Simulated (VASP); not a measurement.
# MgCdS4 (P4/mmm) in VASP: further runs

MgCdS4 is run at these levels: PBE; tasks: single point.

All numbers are computed with VASP 6.6.1; they aren't measurements. Logs are shortened: lines on timing, memory, paths and dates and some standing lists are left out, and cuts for length are marked.

## (1) The cell of the first run

The structure is tetragonal, space group P4/mmm (No. 123). Conventional cell: a = 4.118 Å, b = 4.118 Å, c = 7.238 Å, α = 90.00°, β = 90.00°, γ = 90.00°. Mg (site symmetry 4/mmm) has 16 S at 3.34 to 4.16 Å and 4 Mg at 4.12 Å within 4.4 Å. Cd (site symmetry 4/mmm) has 6 S at 1.98 to 2.06 Å within 2.6 Å. Within 2.7 Å of S (site symmetry mmm) lie 2 Cd at 2.06 Å. Within 2.6 Å of S (site symmetry 4mm) lie 1 Cd at 1.98 Å.

## (2) Single point, PBE

INCAR

```
SYSTEM = MgCdS4
PREC = Accurate
ENCUT = 520
EDIFF = 1E-6
ISMEAR = 0
SIGMA = 0.1
LREAL = .False.
LASPH = .True.
NELM = 80
ALGO = Normal
ISIF = 2
LWAVE = .False.
LCHARG = .False.
GGA = PE
NBANDS = 28
```

KPOINTS

```
Automatic mesh
0
Gamma
  4 4 4
  0 0 0
```

POSCAR

```
MgCdS4
1.0
    4.1180337900      0.0000000000      0.0000000000
    0.0000000000      4.1180337900      0.0000000000
    0.0000000000      0.0000000000      7.2377052600
Mg Cd S
1 1 4
Direct
    0.5000000000      0.5000000000      0.5000000000
    0.0000000000      0.0000000000      0.0000000000
    0.5000000000      0.0000000000      0.0000000000
    0.0000000000      0.5000000000      0.0000000000
    0.0000000000      0.0000000000      0.2737000000
    0.0000000000      0.0000000000      0.7263000000
```

Potentials or basis: VASP PAW PBE potentials, release 64 (Mg, Cd, S).

Command:

```bash
cat potpaw_PBE.64/Mg/POTCAR potpaw_PBE.64/Cd/POTCAR potpaw_PBE.64/S/POTCAR > POTCAR
mpirun -np 1 vasp_std > vasp.out
```

OUTCAR:

```text
SYSTEM = MgCdS4
   PREC = Accurate
   ENCUT = 520
   EDIFF = 1E-6
   ISMEAR = 0
   LREAL = .False.
   LASPH = .True.
   NELM = 80
   ISIF = 2
   GGA = PE

 ion  position               nearest neighbor table
   1  0.500  0.500  0.500-
   2  0.000  0.000  0.000-   5 1.98   6 1.98   3 2.06   4 2.06   4 2.06   3 2.06
   3  0.500  0.000  0.000-   2 2.06   2 2.06
   4  0.000  0.500  0.000-   2 2.06   2 2.06
   5  0.000  0.000  0.274-   2 1.98
   6  0.000  0.000  0.726-   2 1.98

  LATTYP: Found a simple tetragonal cell.
 ALAT       =     4.1180337900
 C/A-ratio  =     1.7575633492

  Lattice vectors:

 A1 = (   4.1180337900,   0.0000000000,   0.0000000000)
 A2 = (   0.0000000000,   4.1180337900,   0.0000000000)
 A3 = (   0.0000000000,   0.0000000000,   7.2377052600)

Analysis of symmetry for initial positions (statically):
=====================================================================
 Subroutine PRICEL returns:
 Original cell was already a primitive cell.

 Routine SETGRP: Setting up the symmetry group for a
 simple tetragonal supercell.

 Subroutine GETGRP returns: Found 16 space group operations
 (whereof 16 operations were pure point group operations)
 out of a pool of 16 trial point group operations.

The static configuration has the point symmetry D_4h.

Analysis of symmetry for dynamics (positions and initial velocities):
=====================================================================
 Subroutine PRICEL returns:
 Original cell was already a primitive cell.

 Routine SETGRP: Setting up the symmetry group for a
 simple tetragonal supercell.

 Subroutine GETGRP returns: Found 16 space group operations
 (whereof 16 operations were pure point group operations)
 out of a pool of 16 trial point group operations.

The dynamic configuration has the point symmetry D_4h.

 Subroutine INISYM returns: Found 16 space group operations
 (whereof 16 operations are pure point group operations),
 and found     1 'primitive' translations

----------------------------------------------------------------------------------------

                                     Primitive cell

  volume of cell :     122.7385

  direct lattice vectors                    reciprocal lattice vectors
     4.118033790  0.000000000  0.000000000     0.242834336  0.000000000  0.000000000
     0.000000000  4.118033790  0.000000000     0.000000000  0.242834336  0.000000000
     0.000000000  0.000000000  7.237705260     0.000000000  0.000000000  0.138165339

  length of vectors
     4.118033790  4.118033790  7.237705260     0.242834336  0.242834336  0.138165339

  position of ions in fractional coordinates (direct lattice)
     0.500000000  0.500000000  0.500000000
     0.000000000  0.000000000  0.000000000
     0.500000000  0.000000000  0.000000000
     0.000000000  0.500000000  0.000000000
     0.000000000  0.000000000  0.273700000
     0.000000000  0.000000000  0.726300000

  ion indices of the primitive-cell ions
   primitive index   ion index
                 1           1
                 2           2
                 3           3
                 4           4
                 5           5
                 6           6

----------------------------------------------------------------------------------------

 KPOINTS: Automatic mesh

Automatic generation of k-mesh.
 Grid dimensions read from file:
 generate k-points for:    4    4    4

 Generating k-lattice:

  Cartesian coordinates                     Fractional coordinates (reciprocal lattice)
     0.060708584  0.000000000  0.000000000     0.250000000  0.000000000  0.000000000
     0.000000000  0.060708584  0.000000000     0.000000000  0.250000000  0.000000000
     0.000000000  0.000000000  0.034541335     0.000000000  0.000000000  0.250000000

  Length of vectors
     0.060708584  0.060708584  0.034541335

  Shift w.r.t. Gamma in fractional coordinates (k-lattice)
     0.000000000  0.000000000  0.000000000

 Subroutine IBZKPT returns following result:
 ===========================================

 Found     18 irreducible k-points:

 Following reciprocal coordinates:
            Coordinates               Weight
  0.000000  0.000000  0.000000      1.000000
  0.250000  0.000000  0.000000      4.000000
  0.500000  0.000000  0.000000      2.000000
  0.250000  0.250000  0.000000      4.000000
  0.500000  0.250000  0.000000      4.000000
  0.500000  0.500000  0.000000      1.000000
[... 10 lines left out ...]
  0.500000  0.250000  0.500000      4.000000
  0.500000  0.500000  0.500000      1.000000
   k-points           NKPTS =     18   k-points in BZ     NKDIM =     18   number of bands    NBANDS=     28
   number of dos      NEDOS =    301   number of ions     NIONS =      6
   total plane-waves  NPLWV =  55296
   dimension x,y,z NGX =    32 NGY =   32 NGZ =   54
   dimension x,y,z NGXF=    64 NGYF=   64 NGZF=  108
   ions per type =               1   1   4
   NGX,Y,Z   is equivalent  to a cutoff of  12.92, 12.92, 12.40 a.u.
   NGXF,Y,Z  is equivalent  to a cutoff of  25.84, 25.84, 24.81 a.u.
 SYSTEM =  MgCdS4
   PREC   = accura    normal or accurate (medium, high low for compatibility)
   ISTART =      0    job   : 0-new  1-cont  2-samecut
   ICHARG =      2    charge: 1-file 2-atom 10-const
   ISPIN  =      1    spin polarized calculation?
   LNONCOLLINEAR =      F non collinear calculations
   LSORBIT =      F    spin-orbit coupling
   LASPH  =      T    aspherical Exc in radial PAW
   ENCUT  =  520.0 eV  38.22 Ry    6.18 a.u.   7.66  7.66 13.46*2*pi/ulx,y,z
   NELM   =     80;   NELMIN=  2; NELMDL= -5     # of ELM steps
   EDIFF  = 0.1E-05   stopping-criterion for ELM
   LREAL  =      F    real-space projection
   EDIFFG = 0.1E-04   stopping-criterion for IOM
   NSW    =      0    number of steps for IOM
   IBRION =     -1    ionic relax: 0-MD 1-quasi-New 2-CG
   NFREE  =      0    steps in history (QN), initial steepest desc. (CG)
   ISIF   =      2    stress and relaxation
   ISYM   =      2    0-nonsym 1-usesym 2-fastsym
   POTIM  = 0.5000    time-step for ionic-motion
   TEBEG  =    0.0;   TEEND  =   0.0 temperature during run
   PSTRESS=    0.0 pullay stress
   NELECT =      38.0000    total number of electrons
   NUPDOWN=      -1.0000    fix difference up-down
   EMIN   =  10.00;   EMAX   =-10.00  energy-range for DOS
   EFERMI =   0.00;   METHOD = LEGACY
   ISMEAR =     0;   SIGMA  =   0.10  broadening in eV -4-tet -1-fermi 0-gaus
   EFERMI_NEDOS =   21; number of points for ismear=-14 and -15
   IALGO  =     38    algorithm
   IMIX   =      4    mixing-type and parameters
     AMIX     =   0.40;   BMIX     =  1.00
     AMIX_MAG =   1.60;   BMIX_MAG =  1.00
  volume/ion in A,a.u.               =      20.46       138.05
  Fermi-wavevector in a.u.,A,eV,Ry     =   1.107497  2.092865 16.688213  1.226549
  Thomas-Fermi vector in A             =   2.244012
   LORBIT       =      0    0 simple, 1 ext, 2 COOP (PROOUT), +10 PAW based schemes
   GGA     = PE    functional components
   LHFCALC =     F    Hartree Fock is set to
   AEXX    =    0.0000 exact exchange contribution
   IVDW    =     0    specifies the selected vdW correction
   LEPSILON=     F    determine dielectric tensor
   LRPA    =     F    only Hartree local field effects (RPA)
 non-spin polarized calculation
 Gauss-broadening in eV      SIGMA  =   0.10
  energy-cutoff  :      520.00
  volume of cell :      122.74
 maximum number of plane-waves:      3339
 NGX is ok and might be reduce to    32
   NGX = 15   NGY = 15   NGZ = 27

 number of electron      37.9999992 magnetization

 Free energy of the ion-electron system (eV)
  ---------------------------------------------------
  ext. energy  EPLUGINS =         0.00000000
  ---------------------------------------------------
  free energy    TOTEN  =        -3.70329935 eV

  energy without entropy =       -3.66347701  energy(sigma->0) =       -3.68338818

 E-fermi :   4.1699     XC(G=0):  -9.4149

 val. band max:        4.1633343207   @ k =   0.5000   0.2500   0.0000
 cond. band min:       4.1986943383   @ k =   0.5000   0.2500   0.5000
 fundamental gap:      0.0353600176
 Fermi energy:         4.1699297168

 k-point     1 :       0.0000    0.0000    0.0000
  band No.  band energies     occupation
      1     -12.5882      2.00000
      2     -11.7123      2.00000
      3     -11.6134      2.00000
      4      -8.9486      2.00000
      5      -8.1797      2.00000
      6      -8.1797      2.00000
[... 20 lines left out ...]
     27      10.6230      0.00000
     28      11.8079      0.00000

 k-point     2 :       0.2500    0.0000    0.0000
  band No.  band energies     occupation
      1     -12.2590      2.00000
      2     -11.6045      2.00000
      3     -11.3307      2.00000
      4      -8.8591      2.00000
      5      -8.2734      2.00000
      6      -8.1753      2.00000
[... 20 lines left out ...]
     27      11.8990      0.00000
     28      12.1162      0.00000

 k-point     3 :       0.5000    0.0000    0.0000
  band No.  band energies     occupation
      1     -12.0763      2.00000
      2     -11.5843      2.00000
      3      -9.7832      2.00000
      4      -9.2772      2.00000
      5      -8.7361      2.00000
      6      -8.3979      2.00000
[... 20 lines left out ...]
     27      11.2042      0.00000
     28      11.9489      0.00000

 k-point     4 :       0.2500    0.2500    0.0000
  band No.  band energies     occupation
      1     -11.7891      2.00000
      2     -11.4489      2.00000
      3     -11.2228      2.00000
      4      -8.7760      2.00000
      5      -8.2820      2.00000
      6      -8.2494      2.00000
[... 392 lines left out ...]
     27      11.4135      0.00000
     28      12.3839      0.00000

 k-point    17 :       0.5000    0.2500    0.5000
  band No.  band energies     occupation
      1     -11.6016      2.00000
      2     -11.3162      2.00000
      3      -9.6896      2.00000
      4      -9.2675      2.00000
      5      -8.8852      2.00000
      6      -8.3918      2.00000
[... 20 lines left out ...]
     27      11.7699      0.00000
     28      12.0228      0.00000

 k-point    18 :       0.5000    0.5000    0.5000
  band No.  band energies     occupation
      1     -11.5451      2.00000
      2      -9.7147      2.00000
      3      -9.5817      2.00000
      4      -9.5817      2.00000
      5      -8.7678      2.00000
      6      -8.4160      2.00000
[... 20 lines left out ...]
     27      11.2337      0.00000
     28      11.2337      0.00000

------------------------ aborting loop because EDIFF is reached ----------------------------------------

  FORCE on cell =-STRESS in cart. coord.  units (eV):
  Direction    XX          YY          ZZ          XY          YZ          ZX
  --------------------------------------------------------------------------------------
  -------------------------------------------------------------------------------------
  Total       37.2500523     37.2500523     47.2616759      0.0000000      0.0000000      0.0000000
  in kB      486.2468085    486.2468085    616.9344108      0.0000000      0.0000000      0.0000000
  external PRESSURE =     529.8093426 kB  Pullay stress =       0.0000000 kB

 VOLUME and BASIS-vectors are now :
 -----------------------------------------------------------------------------
  energy-cutoff  :      520.00
  volume of cell :      122.74
      direct lattice vectors                 reciprocal lattice vectors
     4.118033790  0.000000000  0.000000000     0.242834336  0.000000000  0.000000000
     0.000000000  4.118033790  0.000000000     0.000000000  0.242834336  0.000000000
     0.000000000  0.000000000  7.237705260     0.000000000  0.000000000  0.138165339

 POSITION                                       TOTAL-FORCE (eV/Angst)
 -----------------------------------------------------------------------------------
      2.05902      2.05902      3.61885         0.000000     -0.000000      0.000000
      0.00000      0.00000      0.00000         0.000000     -0.000000      0.000000
      2.05902      0.00000      0.00000         0.000000     -0.000000      0.000000
      0.00000      2.05902      0.00000         0.000000     -0.000000      0.000000
      0.00000      0.00000      1.98096        -0.000000     -0.000000     13.792576
      0.00000      0.00000      5.25675         0.000000      0.000000    -13.792576
 -----------------------------------------------------------------------------------
    total drift:                                0.000000      0.000000     -0.000000

  FREE ENERGIE OF THE ION-ELECTRON SYSTEM (eV)
  ---------------------------------------------------
  free  energy   TOTEN  =        -3.7032993457 eV

  energy  without entropy=       -3.6634770066  energy(sigma->0) =       -3.68338818
```

Wall time 28 s (1 thread of Intel Xeon 6975P-C (Granite Rapids), shared host); peak memory 0.25 GiB.

Results:

* Free energy: -3.7033 eV
* Pressure: 53.0 GPa
* Largest force: 13.793 eV/Å
* Band gap on the k mesh: zero (band 19 reaches 4.77 eV, above the bottom of band 20 at 3.47 eV)

Forces in eV/Å, atoms in the order of the input:
```
Mg    0.000   0.000   0.000
Cd    0.000   0.000   0.000
S     0.000   0.000   0.000
S     0.000   0.000   0.000
S     0.000   0.000  13.793
S     0.000   0.000 -13.793
```

Caveat: the k points lie up to 0.38 Å⁻¹ apart; forces of over 1 eV/Å act on the atoms, so gaps and moduli don't describe the material at rest.

## (3) Single point, PBE

This run uses another cell than the first one, of 33.87 Å³/atom, 1.656 times its volume.

INCAR

```
SYSTEM = MgCdS4
PREC = Accurate ; ENCUT = 520
EDIFF = 1E-7 ; ISMEAR = 0
SIGMA = 0.1 ; LREAL = .False.
LASPH = .True. ; NELM = 100
ALGO = Normal ; ISIF = 2
LWAVE = .False. ; LCHARG = .False.
GGA = PE ; NBANDS = 28
```

KPOINTS is that of step 2.

POSCAR

```
MgCdS4
1.0
    4.6083331740      0.0000000000      0.0000000000
    0.0000000000      4.6083331740      0.0000000000
    0.0000000000      0.0000000000      9.5685836657
Mg Cd S
1 1 4
Direct
    0.5000000000      0.5000000000      0.5000000000
    0.0000000000      0.0000000000      0.0000000000
    0.5000000000      0.0000000000      0.0000000000
    0.0000000000      0.5000000000      0.0000000000
    0.0000000000      0.0000000000      0.3881150979
    0.0000000000      0.0000000000      0.6118849021
```

Potentials or basis: VASP PAW PBE potentials, release 64 (Mg, Cd, S).

Command:

```bash
cat potpaw_PBE.64/Mg/POTCAR potpaw_PBE.64/Cd/POTCAR potpaw_PBE.64/S/POTCAR > POTCAR
mpirun -np 1 vasp_std > vasp.out
```

Run time: 47 s. Hardware: 1 thread of Intel Xeon 6975P-C (Granite Rapids), shared host; peak memory 0.34 GiB.

It converged, with:

```yaml
Free_energy: -15.2062 eV
Pressure: 0.1 GPa
Largest_force: 0.134 eV/Å
Band_gap_on_the_k_mesh: zero (band 19 reaches 0.45 eV, above the bottom of band 20 at 0.12 eV)
```

Forces on the atoms (eV/Å):
```
Mg   0.000  0.000  0.000
Cd   0.000  0.000  0.000
S    0.000  0.000  0.000
S    0.000  0.000  0.000
S    0.000  0.000  0.134
S    0.000  0.000 -0.134
```

Stress tensor (GPa, compression positive):
```
 0.30  0.00  0.00
 0.00  0.30  0.00
 0.00  0.00 -0.16
```

Levels at points of the mesh, in eV from the Fermi level:
| k point | band 16 | band 17 | band 18 | band 19 | band 20 | band 21 | band 22 | band 23 |
| --- | --- | --- | --- | --- | --- | --- | --- | --- |
| (0.00, 0.00, 0.00) | -1.00 | -0.25 | -0.07 | -0.07 | 0.00 | 0.00 | 2.04 | 2.93 |
| (0.50, 0.00, 0.00) | -1.24 | -1.13 | -0.63 | -0.38 | 0.03 | 1.46 | 2.44 | 2.79 |
| (0.50, 0.50, 0.00) | -0.88 | -0.39 | -0.26 | -0.26 | 1.18 | 2.14 | 2.15 | 3.62 |
| (0.00, 0.00, 0.50) | -0.98 | -0.25 | -0.06 | -0.06 | 0.00 | 0.00 | 1.60 | 2.98 |
| (0.50, 0.00, 0.50) | -1.27 | -0.85 | -0.68 | -0.63 | 0.03 | 1.46 | 2.45 | 2.93 |
| (0.50, 0.50, 0.50) | -0.60 | -0.57 | -0.57 | -0.40 | 1.18 | 2.14 | 3.08 | 3.64 |

## (4) Single point, PBE

This run uses another cell than the first one, of 33.87 Å³/atom, 1.656 times its volume.

INCAR

```
SYSTEM = MgCdS4
PREC = Accurate ; ENCUT = 600
EDIFF = 1E-6 ; ISMEAR = 0
SIGMA = 0.1 ; LREAL = .False.
LASPH = .True. ; NELM = 120
ALGO = Normal ; ISIF = 2
LWAVE = .False. ; LCHARG = .False.
GGA = PE ; NBANDS = 36
GGA_COMPAT = .False.
```

KPOINTS is that of step 3.

POSCAR is that of step 3.

Potentials or basis: VASP PAW PBE potentials, release 64 (Mg_sv, Cd_sv_GW, S).

Command:

```bash
cat potpaw_PBE.64/Mg_sv/POTCAR potpaw_PBE.64/Cd_sv_GW/POTCAR potpaw_PBE.64/S/POTCAR > POTCAR
mpirun -np 1 vasp_std > vasp.out
```

It took 6.6 min on 1 thread of AMD EPYC 7R43 (Zen 3), shared host; peak memory 0.43 GiB.

It converged, with:

```yaml
Free_energy: -15.4113 eV
Pressure: -0.2 GPa
Largest_force: 0.111 eV/Å
Band_gap_on_the_k_mesh: zero (band 27 reaches 0.84 eV, above the bottom of band 28 at 0.47 eV)
```

Forces in eV/Å, atoms in the order of the input:
```
Mg   0.000  0.000  0.000
Cd   0.000  0.000  0.000
S    0.000  0.000  0.000
S    0.000  0.000  0.000
S    0.000  0.000  0.111
S    0.000  0.000 -0.111
```

Levels at points of the mesh, in eV from the Fermi level:
```csv
k point,band 24,band 25,band 26,band 27,band 28,band 29,band 30,band 31
"(0.00, 0.00, 0.00)",-0.99,-0.24,-0.07,-0.07,0.00,0.00,2.08,2.93
"(0.50, 0.00, 0.00)",-1.23,-1.12,-0.60,-0.37,0.03,1.49,2.43,2.80
"(0.50, 0.50, 0.00)",-0.87,-0.37,-0.24,-0.24,1.21,2.17,2.18,3.61
"(0.00, 0.00, 0.50)",-0.96,-0.24,-0.06,-0.06,0.00,0.00,1.63,2.99
"(0.50, 0.00, 0.50)",-1.26,-0.85,-0.65,-0.60,0.03,1.49,2.44,2.94
"(0.50, 0.50, 0.50)",-0.60,-0.54,-0.54,-0.38,1.21,2.18,3.08,3.66
```

Caveat: the cutoff is under 1.25 times the usual one of these potentials, so pressure, stress and relaxed cells hold a basis-set (Pulay) error.

## (5) Overview

```csv
potentials or basis,cell,cutoff (eV),second run,gap on the mesh (eV),pressure (GPa),largest force (eV/Å)
"VASP PAW PBE potentials, release 64 (Mg, Cd, S)","a = 4.118, b = 4.118, c = 7.238 Å, 6 atoms",520,-,none,53.0,13.79
"VASP PAW PBE potentials, release 64 (Mg, Cd, S)","a = 4.608, b = 4.608, c = 9.569 Å, 6 atoms",520,-,none,0.1,0.13
"VASP PAW PBE potentials, release 64 (Mg_sv, Cd_sv_GW, S)","a = 4.608, b = 4.608, c = 9.569 Å, 6 atoms",600,valence_matched,none,-0.2,0.11
```

Alike in all rows: task single point; level PBE; no spin polarisation; k mesh 4 × 4 × 4; smearing gaussian 0.1 eV.

Caveats: some runs use coarse meshes; forces of over 1 eV/Å act on the atoms, so gaps and moduli don't describe the material at rest (some runs); the cutoff is under 1.25 times the usual one of these potentials, so pressure, stress and relaxed cells hold a basis-set (Pulay) error (some runs).

Absolute energies hang on the potentials; compare differences alone.

The «fundamental gap» in VASP's log is the distance between the sampled levels on either side of the Fermi energy, which even a metal has on a finite mesh.

Checking the settings:

There is a fault in the input of one of the VASP runs behind these results (MgCdS4, PBE, 4×4×4 mesh, Mg_sv Cd_sv_GW). ENCUT = 600 eV leaves little margin over the default cutoff (ENMAX) of the Mg_sv potential. An incomplete basis shows most in the stress, where it acts as a false pressure (Pulay stress), and so also in a relaxed cell. The usual choice for stresses is about 1.3 times the largest ENMAX.

So the calculation was run again with this line in the INCAR, all else as before:

```
ENCUT = 650
```

|  | first run | second run |
| --- | --- | --- |
| pressure (GPa) | -0.24 | -0.20 |
| largest force on an atom (eV/Å) | 0.111 | 0.112 |

Here the changes are small in absolute terms, which could only be known by checking.

Both runs used VASP 6.6.1, the later one in a build with local bug fixes that don't change this comparison. The second took 272 s on one core of an Intel Xeon Platinum 8375C, on a shared host.
